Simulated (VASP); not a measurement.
# MgO (Periclase) in VASP: a series of runs

MgO (Periclase) is run at these levels: r2SCAN; tasks: single point.

All numbers are computed with VASP 6.6.1; they aren't measurements. Logs are shortened: lines on timing, memory, paths and dates and some standing lists are left out, and cuts for length are marked.

## Step 1: The cell of the first run

The cell holds a slab with vacuum, 4 atoms: a = 2.982 Å, b = 2.982 Å, c = 9.652 Å, α = 90.00°, β = 90.00°, γ = 60.00°.

## Step 2: Single point, r2SCAN

POSCAR reads:

```
MgO
1.0
    2.9818692963      0.0000000000      0.0000000000
    1.4909346481      2.5823745613      0.0000000000
    0.0000000000      0.0000000000      9.6520291278
Mg O
2 2
Direct
    0.0000000000      0.0000000000      0.3108154731
    0.3333333333      0.3333333333      0.5630615090
    0.6666666667      0.6666666667      0.4369384910
    1.0000000000      1.0000000000      0.6891845269
```

INCAR.step1 reads:

```
PREC = Accurate ; ENCUT = 580
ISMEAR = 1 ; SIGMA = 0.15
LREAL = False ; LASPH = True
NELM = 120 ; LDIPOL = True
IDIPOL = 3 ; DIPOL = 0.5 0.5 0.500
NBANDS = 16 ; GGA = PE
ALGO = Normal ; EDIFF = 1E-5
LWAVE = True ; LCHARG = False
GGA_COMPAT = False ; NELMDL = -8
```

INCAR.step2 reads:

```
PREC = Accurate ; ENCUT = 580
EDIFF = 1E-6 ; ISMEAR = 1
SIGMA = 0.15 ; LREAL = False
LASPH = True ; NELM = 120
ALGO = Normal ; ISIF = 2
LWAVE = False ; LCHARG = False
LDIPOL = True ; IDIPOL = 3
DIPOL = 0.5 0.5 0.500 ; METAGGA = R2SCAN
LMIXTAU = True ; NBANDS = 16
ISTART = 1 ; GGA_COMPAT = False
```

KPOINTS reads:

```
Automatic mesh
0
Gamma
  6 6 1
```

Potentials or basis: VASP PAW PBE potentials, release 64 (Mg, O).

On the command line:

```console
$ cat potpaw_PBE.64/Mg/POTCAR potpaw_PBE.64/O/POTCAR > POTCAR
$ cp INCAR.step1 INCAR
$ mpirun -np 1 vasp_std > vasp.out
$ cp INCAR.step2 INCAR
$ mpirun -np 1 vasp_std > vasp.out
```

OUTCAR:

```text
PREC = Accurate
   ENCUT = 580
   EDIFF = 1E-6
   ISMEAR = 1
   LREAL = False
   LASPH = True
   NELM = 120
   ISIF = 2
   METAGGA = R2SCAN
   ISTART = 1

 ion  position               nearest neighbor table
   1  0.000  0.000  0.311-   3 2.11   3 2.11   3 2.11   2 2.98   2 2.98   2 2.98
   2  0.333  0.333  0.563-   4 2.11   4 2.11   4 2.11   3 2.11   3 2.11   3 2.11   1 2.98   1 2.98
                             1 2.98
   3  0.667  0.667  0.437-   1 2.11   1 2.11   1 2.11   2 2.11   2 2.11   2 2.11
   4  0.000  0.000  0.689-   2 2.11   2 2.11   2 2.11

  LATTYP: Found a hexagonal cell.
 ALAT       =     2.9818692962
 C/A-ratio  =     3.2369055009

  Lattice vectors:

 A1 = (  -1.4909346481,  -2.5823745613,   0.0000000000)
 A2 = (   2.9818692963,   0.0000000000,   0.0000000000)
 A3 = (   0.0000000000,   0.0000000000,   9.6520291278)

Analysis of symmetry for initial positions (statically):
=====================================================================
 Subroutine PRICEL returns:
 Original cell was already a primitive cell.

 Routine SETGRP: Setting up the symmetry group for a
 hexagonal supercell.

 Subroutine GETGRP returns: Found  6 space group operations
 (whereof  6 operations were pure point group operations)
 out of a pool of 24 trial point group operations.

The static configuration has the point symmetry C_3v.

Analysis of symmetry for dynamics (positions and initial velocities):
=====================================================================
 Subroutine PRICEL returns:
 Original cell was already a primitive cell.

 Routine SETGRP: Setting up the symmetry group for a
 hexagonal supercell.

 Subroutine GETGRP returns: Found  6 space group operations
 (whereof  6 operations were pure point group operations)
 out of a pool of 24 trial point group operations.

The dynamic configuration has the point symmetry C_3v.

 Subroutine INISYM returns: Found  6 space group operations
 (whereof  6 operations are pure point group operations),
 and found     1 'primitive' translations

----------------------------------------------------------------------------------------

                                     Primitive cell

  volume of cell :      74.3236

  direct lattice vectors                    reciprocal lattice vectors
     2.981869296  0.000000000  0.000000000     0.335360105 -0.193620247  0.000000000
     1.490934648  2.582374561  0.000000000     0.000000000  0.387240494  0.000000000
     0.000000000  0.000000000  9.652029128     0.000000000  0.000000000  0.103605158

  length of vectors
     2.981869296  2.981869296  9.652029128     0.387240494  0.387240494  0.103605158

[... 77 lines left out ...]
   NELECT =      16.0000    total number of electrons
   NUPDOWN=      -1.0000    fix difference up-down
   EMIN   =  10.00;   EMAX   =-10.00  energy-range for DOS
   EFERMI =   0.00;   METHOD = LEGACY
   ISMEAR =     1;   SIGMA  =   0.15  broadening in eV -4-tet -1-fermi 0-gaus
   EFERMI_NEDOS =   21; number of points for ismear=-14 and -15
   IALGO  =     38    algorithm
   IMIX   =      4    mixing-type and parameters
     AMIX     =   0.40;   BMIX     =  1.00
     AMIX_MAG =   1.60;   BMIX_MAG =  1.00
  volume/ion in A,a.u.               =      18.58       125.39
  Fermi-wavevector in a.u.,A,eV,Ry     =   0.981159  1.854121 13.097958  0.962673
  Thomas-Fermi vector in A             =   2.112144
   LORBIT       =      0    0 simple, 1 ext, 2 COOP (PROOUT), +10 PAW based schemes
   METAGGA = R2SCAN    functional components
   LHFCALC =     F    Hartree Fock is set to
   AEXX    =    0.0000 exact exchange contribution
   IVDW    =     0    specifies the selected vdW correction
   LEPSILON=     F    determine dielectric tensor
   LRPA    =     F    only Hartree local field effects (RPA)
 non-spin polarized calculation
 Methfessel and Paxton  Order N= 1 SIGMA  =   0.15
  energy-cutoff  :      580.00
  volume of cell :       74.32
 maximum number of plane-waves:      2362
   NGX = 11   NGY = 11   NGZ = 37

 number of electron      16.0000003 magnetization

 dipolmoment           0.000000      0.000000      0.273274 electrons x Angstroem

 Free energy of the ion-electron system (eV)
  ---------------------------------------------------
  ext. energy  EPLUGINS =         0.00000000
  ---------------------------------------------------
  free energy    TOTEN  =       -26.25215273 eV

  energy without entropy =      -26.23909303  energy(sigma->0) =      -26.24779950

 E-fermi :  -1.1153     XC(G=0):  -7.6427

 val. band max:       -1.1491078204   @ k =   0.3333   0.1667   0.0000
 cond. band min:      -1.0732122161   @ k =   0.3333   0.0000   0.0000
 fundamental gap:      0.0758956043
 Fermi energy:        -1.1152902519

 k-point     1 :       0.0000    0.0000    0.0000
  band No.  band energies     occupation
      1     -21.5738      2.00000
      2     -17.9354      2.00000
      3      -7.4480      2.00000
      4      -4.3059      2.00000
      5      -4.3059      2.00000
      6      -3.4825      2.00000
[... 110 lines left out ...]
      3      -6.9199      2.00000
      4      -6.8000      2.00000
      5      -5.7997      2.00000
      6      -2.5454      2.00000
[... 8 lines left out ...]
     15      11.1066      0.00000
     16      11.3292      0.00000

------------------------ aborting loop because EDIFF is reached ----------------------------------------

 vacuum level on the upper side and lower side of the slab       (xc-potential included)         1.696        -4.510

  FORCE on cell =-STRESS in cart. coord.  units (eV):
  Direction    XX          YY          ZZ          XY          YZ          ZX
  --------------------------------------------------------------------------------------
  -------------------------------------------------------------------------------------
  Total       -0.4299655     -0.4299655     -1.8885706      0.0000000      0.0000000     -0.0000000
  in kB       -9.2686775     -9.2686775    -40.7115225      0.0000000      0.0000000     -0.0000000
  external PRESSURE =     -19.7496259 kB  Pullay stress =       0.0000000 kB

 VOLUME and BASIS-vectors are now :
 -----------------------------------------------------------------------------
  energy-cutoff  :      580.00
  volume of cell :       74.32
      direct lattice vectors                 reciprocal lattice vectors
     2.981869296  0.000000000  0.000000000     0.335360105 -0.193620247  0.000000000
     1.490934648  2.582374561  0.000000000     0.000000000  0.387240494  0.000000000
     0.000000000  0.000000000  9.652029128     0.000000000  0.000000000  0.103605158

 POSITION                                       TOTAL-FORCE (eV/Angst)
 -----------------------------------------------------------------------------------
      0.00000      0.00000      3.00000         0.000000     -0.000000      0.990601
      1.49093      0.86079      5.43469        -0.000000      0.000000      3.066253
      2.98187      1.72158      4.21734         0.000000      0.000000     -2.123753
      0.00000      0.00000      6.65203        -0.000000     -0.000000     -1.933102
 -----------------------------------------------------------------------------------
    total drift:                               -0.000000     -0.000000      0.073257

  FREE ENERGIE OF THE ION-ELECTRON SYSTEM (eV)
  ---------------------------------------------------
  free  energy   TOTEN  =       -26.2521527306 eV

  energy  without entropy=      -26.2390930299  energy(sigma->0) =      -26.24779950

 vacuum level on the upper side and lower side of the slab         8.128         1.535
```

It took 2.5 min on 1 thread of Intel Xeon 8259CL, shared host; peak memory 0.21 GiB.

Results:

```
Free energy            : -26.2522 eV
Largest force          : 3.066 eV/Å
Band gap on the k mesh : zero (band 8 reaches -0.67 eV, above the bottom of band 9 at -1.15 eV)
```

Forces in eV/Å, atoms in the order of the input:
```
Mg   0.000  0.000  0.991
Mg   0.000  0.000  3.066
O    0.000  0.000 -2.124
O    0.000  0.000 -1.933
```

Caveat: the k points lie up to 0.41 Å⁻¹ apart; the PAW data sets were made with another functional, which shifts forces and pressure a little.

## Step 3: Single point, r2SCAN

This run uses another cell than the first one, of 22.43 Å³/atom, 1.207 times its volume.

POSCAR reads:

```
MgO
1.0
    2.9818692963      0.0000000000      0.0000000000
    1.4909346481      2.5823745613      0.0000000000
    0.0000000000      0.0000000000     11.6520291278
Mg O
2 2
Direct
    0.0000000000      0.0000000000      0.3432878476
    0.3333333333      0.3333333333      0.5522373841
    0.6666666667      0.6666666667      0.4477626159
    1.0000000000      1.0000000000      0.6567121524
```

INCAR.step1 reads:

```
SYSTEM = MgO
PREC     = Accurate       ! precision mode
ENCUT    = 580            ! plane-wave cutoff, eV
ISMEAR   = 1              ! smearing method
SIGMA    = 0.15           ! smearing width, eV
LREAL    = .False.        ! projectors in reciprocal space
LASPH    = .True.         ! aspherical terms in the spheres
NELM     = 120            ! most SCF steps
LDIPOL   = .True.       
IDIPOL   = 3            
DIPOL    = 0.5 0.5 0.500
NBANDS   = 16             ! bands
GGA      = PE             ! functional
ALGO     = Normal         ! electronic algorithm
EDIFF    = 1E-5           ! SCF threshold, eV
LWAVE    = .True.         ! write WAVECAR
LCHARG   = .False.        ! write CHGCAR
GGA_COMPAT= .False.      
NELMDL   = -8
```

INCAR.step2 reads:

```
SYSTEM = MgO
PREC     = Accurate       ! precision mode
ENCUT    = 580            ! plane-wave cutoff, eV
EDIFF    = 1E-6           ! SCF threshold, eV
ISMEAR   = 1              ! smearing method
SIGMA    = 0.15           ! smearing width, eV
LREAL    = .False.        ! projectors in reciprocal space
LASPH    = .True.         ! aspherical terms in the spheres
NELM     = 120            ! most SCF steps
ALGO     = Normal         ! electronic algorithm
ISIF     = 2              ! what is computed and relaxed
LWAVE    = .False.        ! write WAVECAR
LCHARG   = .False.        ! write CHGCAR
LDIPOL   = .True.       
IDIPOL   = 3            
DIPOL    = 0.5 0.5 0.500
METAGGA  = R2SCAN         ! meta-GGA
LMIXTAU  = .True.       
NBANDS   = 16             ! bands
ISTART   = 1            
GGA_COMPAT= .False.
```

KPOINTS reads:

```
regular mesh
0
Gamma
  6 6 1
  0 0 0
```

Potentials or basis: VASP PAW PBE potentials, release 64 (Mg, O).

On the command line:

```console
$ cat potpaw_PBE.64/Mg/POTCAR potpaw_PBE.64/O/POTCAR > POTCAR
$ cp INCAR.step1 INCAR
$ mpirun -np 1 vasp_std > vasp.out
$ cp INCAR.step2 INCAR
$ mpirun -np 1 vasp_std > vasp.out
```

It took 3.1 min on 1 thread of Intel Xeon 8259CL, shared host; peak memory 0.24 GiB.

Results (log left out):

```
Free energy            : -26.2741 eV
Largest force          : 3.107 eV/Å
Band gap on the k mesh : zero (band 8 reaches -1.77 eV, above the bottom of band 9 at -2.24 eV)
```

Forces in eV/Å, atoms in the order of the input:
```
Mg   0.000  0.000  0.961
Mg   0.000  0.000  3.107
O    0.000  0.000 -2.129
O    0.000  0.000 -1.939
```

Levels at points of the mesh, in eV from the Fermi level:
```tsv
k point	band 5	band 6	band 7	band 8	band 9	band 10	band 11	band 12
(0.00, 0.00, 0.00)	-3.22	-2.38	-0.63	0.44	0.44	3.77	6.19	9.06
(0.50, 0.00, 0.00)	-3.90	-2.12	-0.45	-0.09	1.98	3.27	7.50	9.51
```

Caveat: the k points lie up to 0.41 Å⁻¹ apart; the PAW data sets were made with another functional, which shifts forces and pressure a little.

The «fundamental gap» in VASP's log is the distance between the sampled levels on either side of the Fermi energy, which even a metal has on a finite mesh.

Follow-up:

The output of one of the VASP runs behind these results (MgO, r2SCAN, 6×6×1 mesh) holds a warning:

```
The minimum charge density times volume of the cell along the axis
of the dipole correction is larger 1E-1, which could mean that your
workfunction is not accurate as there is no field free region in
your cell. Please consider either increasing the size of your cell
along the dipole correction (vacuum dimension) or perhaps
increasing the precision of your calculation.
```

The vacuum is too thin. The density hasn't died away where the dipole correction puts its step in the potential, so the correction isn't reliable.

The run was repeated with 8 Å more vacuum around the slab, and nothing else changed.

The warning no longer appears.

|  | first run | second run |
| --- | --- | --- |
| dipole moment along the normal (e·Å) | 0.273 | 0.247 |
| energy per atom, σ → 0 (eV) | -6.5619 | -6.5680 |
| largest force on an atom (eV/Å) | 3.066 | 3.111 |

With the change the energy per atom falls by 0.0061 eV and the dipole moment falls by 0.026 e·Å. As far as this setting goes, the second run's values are the better ones. The other settings are as before, and weren't tested. The second run is a new one, and none of those above.

Both runs used VASP 6.6.1, the later one in a build with local bug fixes that don't change this comparison. The second took 207 s on one core of an Intel Xeon Platinum 8375C, on a shared host.
